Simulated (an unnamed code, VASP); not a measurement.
# Cross-check of MgO (Periclase) between VASP and the unnamed code, part 2 of 2

One calculation is typed for both programs; each brings its own data sets and cutoff. How far apart do they land?

VASP 6.6.1 and the unnamed code.

So far: The structure; VASP: G0W0 gap, PBE.

The database entry behind the starting cell differs from later determinations by our own check (about 0.1 % long), so it need not match the best structure at ambient conditions.

## 3. The unnamed code: G0W0 gap, PBE

Level of this step: the unnamed code beside VASP: G0W0 on Kohn-Sham DFT, plane waves, PBE, G0W0 (unnamed code).

The unnamed code runs on its default PAW (the set named soft_2) files.

The same cell, functional and mesh now go to the unnamed code, which takes its cutoff from its data sets.

File input.yaml:

```yaml
crystal:
  lattice:
    - [0.0, 2.1085, 2.1085]
    - [2.1085, 0.0, 2.1085]
    - [2.1085, 2.1085, 0.0]
  atoms:
    - { symbol: Mg, position: [0.0, 0.0, 0.0] }
    - { symbol: O, position: [0.5, 0.5, 0.5] }
hamiltonian:
  xc: pbe
  pseudopotentials: { kind: paw }
kpoints:
  mp_grid: { grid: [8, 8, 8] }
scf:
  occupations: { method: fixed }
gw:
  n_empty_bands: 44
  ecut_chi: 100.0
  qp_bands: [v2, c2]
  qp_kpoints: band_edges
  screening: { model: contour_deformation }
```

On the command line:

```
$ dft run input.yaml --threads 4 --pin off --max-ram 9216MiB --backend cpu --events-out ev --progress --plain --runs-dir out
```

Numbers of over 12 decimals in the logs are rounded to 6 here.

The log of the run:

```text
Engine: dft, aarch64-unknown-linux-gnu
Pseudopotentials: kind: paw
Pseudopotential: Mg, paw, valence charge 10, recommended cutoff 420 eV (normal), Mg.paw
Pseudopotential: O, paw, valence charge 6, recommended cutoff 420 eV (normal), O.paw
Functional definition: PBE
  parameter kappa = 0.804
  parameter beta = 0.066725
  exchange = pbe_x(kappa = kappa, mu = beta*pi^2/3)
  correlation = pbe_c(beta = beta)
Crystal: 2 atoms, lattice volume = 18.748 Å³
Basis set: ecut = 420 eV, 339 PW (Γ)
Bands: 12, of which v1, the nominal top of the filled ones, is band 8 counted from 1 (7 counted from 0)
Symmetry: 48 space group operations
Space group: Fm-3m (ITA 225), of the structure as read, at distance tolerance 2.7e-5 Å
k-points: 29 of 512
Non-local potential: Mg, projectors of the file, l = 0: 3, l = 1: 2, l = 2: 1
Non-local potential: O, projectors of the file, l = 0: 2, l = 1: 2, l = 2: 1
PAW form: soft (Blöchl's): semilocal exchange-correlation on the pseudo side does not see the compensation charge
PAW one-centre angular grid: Mg, 110 points (default); XC on 64 Gauss nodes
PAW one-centre angular grid: O, 110 points (default); XC on 64 Gauss nodes
Initial density: superposition of atomic densities (neutral atoms: chi_scale 0, normalization atom), corrected by the library's trained network
Initial wavefunctions: pseudopotential atomic-orbital guess
Functional: x = pbe(κ = 0.804, μ = 0.219515), c = pbe(β = 0.066725)
SCF iter   1: F=—  HF=-2494.132638 eV  |F-HF|=—  |Δ(HF+E_count)|=         —  Δρ=5.68e-4  dr2=7.18e-6  ethr=1.77e-3  ⟨swp⟩=4.6  Hψ=1815  notcnv=0  defer=47
preconditioner: auto → none  [insulator: Δε(μ)=4.708 eV  Ē_g=18.502 eV  n_scr=8 (ndim 8)  ℏωp=24.3 eV  f_vac=0.000  ε∞_Penn≈2.7]
SCF iter   2: F=—  HF=-2494.132683 eV  |F-HF|=—  |Δ(HF+E_count)|=   4.49e-5  Δρ=3.97e-4  dr2=1.29e-5  ethr=4.49e-8  ⟨swp⟩=3.6  Hψ=1020  notcnv=0  defer=56
SCF iter   3: F=—  HF=-2494.132700 eV  |F-HF|=—  |Δ(HF+E_count)|=   1.69e-5  Δρ=2.09e-4  dr2=1.59e-6  ethr=4.49e-8  ⟨swp⟩=2.3  Hψ=491  notcnv=0  defer=56
SCF iter   4: F=—  HF=-2494.132718 eV  |F-HF|=—  |Δ(HF+E_count)|=   1.77e-5  Δρ=6.66e-5  dr2=2.30e-7  ethr=9.97e-9  ⟨swp⟩=2.2  Hψ=575  notcnv=0  defer=56
iter 5 did not close the SCF: its close was put off for the readings that it lacked (scf_convergence_deferred on its scf_iter line)
SCF iter   5: F=-2494.132720 eV  HF=-2494.132720 eV  |F-HF|=5.86e-8  |Δ(HF+E_count)|=   2.17e-6  Δρ=2.39e-5  dr2=5.43e-8  ethr=1.44e-9  ⟨swp⟩=2.1  Hψ=471  notcnv=0  defer=56
SCF iter   6: F=-2494.132720 eV  HF=-2494.132720 eV  |F-HF|=1.58e-9  |Δ(HF+E_count)|=   2.55e-8  Δρ=4.02e-6  dr2=1.67e-9  ethr=3.39e-10  ⟨swp⟩=4.5  Hψ=1526  notcnv=0
SCF 1 converged in 6 iterations: F = -2494.132720 eV  dr2 = 1.67e-9
  greatest PAW one-centre occupation: 1.000 electrons in one spin orbital (limit 2), on the Mg atom at site 0 (counted from 0), in its partial waves of l = 0
NSCF: frozen V_eff on 29 k-points
G₀W₀ screening: q 1/29
G₀W₀ screening: q 2/29 (q-point 23)
G₀W₀ screening: q 3/29 (q-point 26)
G₀W₀ screening: q 4/29 (q-point 7)
G₀W₀ screening: q 5/29 (q-point 8)
G₀W₀ screening: q 6/29 (q-point 9)
G₀W₀ screening: q 7/29 (q-point 10)
G₀W₀ screening: q 8/29 (q-point 11)
G₀W₀ screening: q 9/29 (q-point 14)
G₀W₀ screening: q 10/29 (q-point 15)
G₀W₀ screening: q 11/29 (q-point 16)
G₀W₀ screening: q 12/29 (q-point 19)
G₀W₀ screening: q 13/29 (q-point 22)
G₀W₀ screening: q 14/29 (q-point 24)
G₀W₀ screening: q 15/29 (q-point 25)
G₀W₀ screening: q 16/29 (q-point 27)
G₀W₀ screening: q 17/29 (q-point 12)
G₀W₀ screening: q 18/29 (q-point 17)
G₀W₀ screening: q 19/29 (q-point 20)
G₀W₀ screening: q 20/29 (q-point 28)
G₀W₀ screening: q 21/29 (q-point 2)
G₀W₀ screening: q 22/29 (q-point 3)
G₀W₀ screening: q 23/29 (q-point 4)
G₀W₀ screening: q 24/29 (q-point 6)
G₀W₀ screening: q 25/29 (q-point 13)
G₀W₀ screening: q 26/29 (q-point 18)
G₀W₀ screening: q 27/29 (q-point 29)
G₀W₀ screening: q 28/29 (q-point 5)
G₀W₀ screening: q 29/29 (q-point 21)
G₀W₀ self-energy: k 1/14
G₀W₀ self-energy: k 2/14
G₀W₀ self-energy: k 3/14
G₀W₀ self-energy: k 4/14
G₀W₀ self-energy: k 5/14
G₀W₀ self-energy: k 6/14
G₀W₀ self-energy: k 7/14
G₀W₀ self-energy: k 8/14
G₀W₀ self-energy: k 9/14
G₀W₀ self-energy: k 10/14
G₀W₀ self-energy: k 11/14
G₀W₀ self-energy: k 12/14
G₀W₀ self-energy: k 13/14
G₀W₀ self-energy: k 14/14
SCF converged after 6 iterations
Free energy (F): -2494.132720 eV
Harris-Foulkes:  -2494.132720 eV  (|F-HF|=1.58e-9)
Internal energy: -2494.132720 eV  (E = F + TS)
E sigma→0 (E₀):  -2494.132720 eV
Fermi energy:    8.091352 eV
--- Per-component energies (eV) ---
  E_band       = -293.270718
  E_kinetic    = 255.749681
  E_local      = -1604.634866  (includes V_loc(G=0)·N_el)
  E_nonlocal   = 142.806727
  E_hartree    = 555.154077
  E_xc         = -105.260135
  E_vxc        = -134.890513  (∫ρ·V_xc dr)
  E_paw        = -450.093849  (= ΣΔE_a)
  E_vpaw       = -62.611098  (= ΣTr[D̂ρ^β])
  E_aug_tail   = 0.002520  (compensation charges beyond the density's cutoff)
  E_ewald      = -1287.856876
  E_smearing   = -0.000000  (= −TS)
  E_closure    = 0.000000  (closes the sum)
  Σ components = -2494.132720   (vs F -2494.132720, Δ=0.00e0)
--- Band table (eV; the first three rows and the last of 29) ---
  k-point 0: bands = [... 4 lower, -9.1430, 8.0914, 8.0914, 8.0914, 12.8005, 23.8928, 23.8928, 23.8928]
  k-point 1: bands = [... 4 lower, -8.9756, 7.1410, 7.9891, 7.9891, 13.7134, 22.2084, 24.2478, 24.2478]
  k-point 2: bands = [... 4 lower, -8.5420, 5.4463, 7.7543, 7.7543, 15.1633, 20.6568, 24.7387, 24.7387]
  k-point 28: bands = [... 4 lower, -7.5523, 5.1701, 5.1701, 6.3329, 19.7290, 19.7290, 20.2311, 23.5854]
--- G₀W₀: contour deformation, 6 samples at zero and on the imaginary axis and 4 off it, 512 q-points, 44 empty bands' worth ---
  eigenvalues of the whole cell's RPA ε∞ on this k-mesh (on a slab, of 1 + 4πα/V) = 3.0514, 3.0514, 3.0514; static W/v taken at q = 0 is 0.327717
  gw.qp_kpoints: band_edges: 14 of 29 stored k-points solved, in 1 pass; an edge of the gap read off the rows below is read off those points alone
    valence top: of the k-points left out ik 12 came nearest to being solved in a further pass, in band 7 (counted from 1, as in the quasiparticle table): it holds the edge there only if its correction is more favourable than any solved in that band by at least 0.729 eV; those differ by 0.500 eV
    conduction bottom: of the k-points left out ik 12 came nearest to being solved in a further pass, in band 9 (counted from 1, as in the quasiparticle table): it holds the edge there only if its correction is more favourable than any solved in that band by at least 3.095 eV; those differ by 0.751 eV
    ik  band        ε_KS         Σx   Σc(E_QP)       V_xc       Z   E_QP_lin       E_QP  E_QP is
     0     7      8.0914   -26.4058     4.3671   -20.9097  0.7929     6.9508     6.9624  root
     0     8      8.0914   -26.4058     4.3671   -20.9097  0.7929     6.9508     6.9624  root
     0     9     12.8005   -10.0792    -3.5970   -14.7718  0.8489    13.9028    13.8962  root
     0    10     23.8928    -3.6818    -4.7719    -9.5586  0.8343    25.0110    24.9976  root
     1     7      7.9891   -26.3027     4.3891   -20.7620  0.7924     6.8252     6.8374  root
     1     8      7.9891   -26.3027     4.3891   -20.7620  0.7924     6.8252     6.8374  root
     1     9     13.7134   -10.8990    -3.5349   -15.6474  0.8418    14.9355    14.9269  root
     1    10     22.2084    -4.0688    -4.7507    -9.8858  0.8313    23.2870    23.2747  root
     2     7      7.7543   -26.0751     4.4382   -20.4352  0.7914     6.5388     6.5526  root
     2     8      7.7543   -26.0751     4.4382   -20.4352  0.7914     6.5388     6.5526  root
     2     9     15.1633   -10.1856    -3.8315   -15.3335  0.8380    16.4915    16.4797  root
     2    10     20.6568    -6.0906    -4.6816   -12.0751  0.8256    21.9763    21.9596  root
     3     7      7.5332   -25.8741     4.4826   -20.1466  0.7903     6.2731     6.2883  root
     3     8      7.5332   -25.8741     4.4826   -20.1466  0.7903     6.2731     6.2883  root
     3     9     15.8872    -7.9485    -4.0456   -13.1462  0.8456    17.0485    17.0393  root
     3    10     20.4446    -9.2812    -4.8712   -15.9015  0.8044    22.2280    22.1937  root
     4     7      7.4450   -25.7978     4.5000   -20.0368  0.7899     6.1683     6.1841  root
     4     8      7.4450   -25.7978     4.5000   -20.0368  0.7899     6.1683     6.1841  root
     4     9     15.9872    -7.0265    -4.0758   -12.1528  0.8501    17.0453    17.0378  root
     4    10     20.6638   -10.6359    -5.0587   -17.6474  0.7937    22.6678    22.6166  root
     5     7      7.8619   -26.1901     4.4013   -20.6072  0.7922     6.6672     6.6803  root
     5     8      7.8619   -26.1901     4.4013   -20.6072  0.7922     6.6672     6.6803  root
     5     9     14.0091   -11.1366    -3.5404   -15.9395  0.8394    15.2811    15.2715  root
     5    10     21.7078    -3.4570    -4.6552    -9.0784  0.8385    22.6837    22.6740  root
[...]
24     7      6.4170   -24.8490     4.5517   -18.8441  0.7873     4.9402     4.9639  root
    24     8      6.8589   -25.3258     4.5382   -19.4143  0.7883     5.4656     5.4857  root
    24     9     18.3456    -9.6204    -4.4389   -15.6638  0.8268    19.9740    19.9500  root
    24    10     18.4938    -5.2609    -4.2642   -10.6108  0.8440    19.5888    19.5795  root
    28     7      5.1701   -23.8289     4.6872   -17.5130  0.7807     3.5060     3.5415  root
    28     8      6.3329   -24.6960     4.5486   -18.6981  0.7863     4.8598     4.8837  root
    28     9     19.7290    -7.8726    -4.5679   -13.9432  0.8194    21.2554    21.2317  root
    28    10     19.7290    -7.8726    -4.5679   -13.9432  0.8194    21.2554    21.2317  root
```

Elapsed: 13 s, on 4 threads of Arm Neoverse V2, shared host; peak memory 0.28 GiB.

Reading the cycles: dr2 is the Hartree energy of the density residual (eV), the measure of convergence; HF is the Harris–Foulkes estimate of the energy, which meets the free energy F at convergence.

## 4. Differences

Known differences besides the potentials themselves: the two programs' PAW sets differ in cores and partial waves; the data sets hold 16 valence electrons in the unnamed code (default PAW (the set named soft_2) files) and 8 in VASP; the cutoff is 420 eV in the unnamed code and 440 eV in VASP; VASP leaves aspherical gradient terms in its spheres out (LASPH is not set), the unnamed code keeps them; the unnamed code integrates over frequency by contour deformation, VASP on a grid of NOMEGA points. Total energies have different zeros and are not compared.

Both answers:

| quantity | unnamed code | VASP | difference |
| --- | --- | --- | --- |
| G0W0 gap on the mesh (eV) | 6.95 | 7.02 | -0.07 |
| PBE gap under it (eV) | 4.71 | 4.69 | +0.02 |

## 5. What came out

```yaml
difference_in_g0w0_gap_on_the_mesh_g0w0_gap_pbe: -0.071 eV
```

**Reading.** The difference in G0W0 gap on the mesh is -0.071 eV (G0W0 gap, PBE), within the 0.15 eV picked in this series as the mark of a large difference. How closely two codes agree says nothing of how well the functional describes the real material.

[Lines on the potential files, build, host, timing and source positions are cut from VASP's logs without a mark.]

[Logs are printed without paths, hosts, clocks, repeated set-up lines and the standing remarks that a program may print on its own settings, such as how far it seeks lower states.]

[Hosts, paths, dates, database ids (printed as entryN), source tags and the programs' standing remarks are cut or masked in the printed files.]
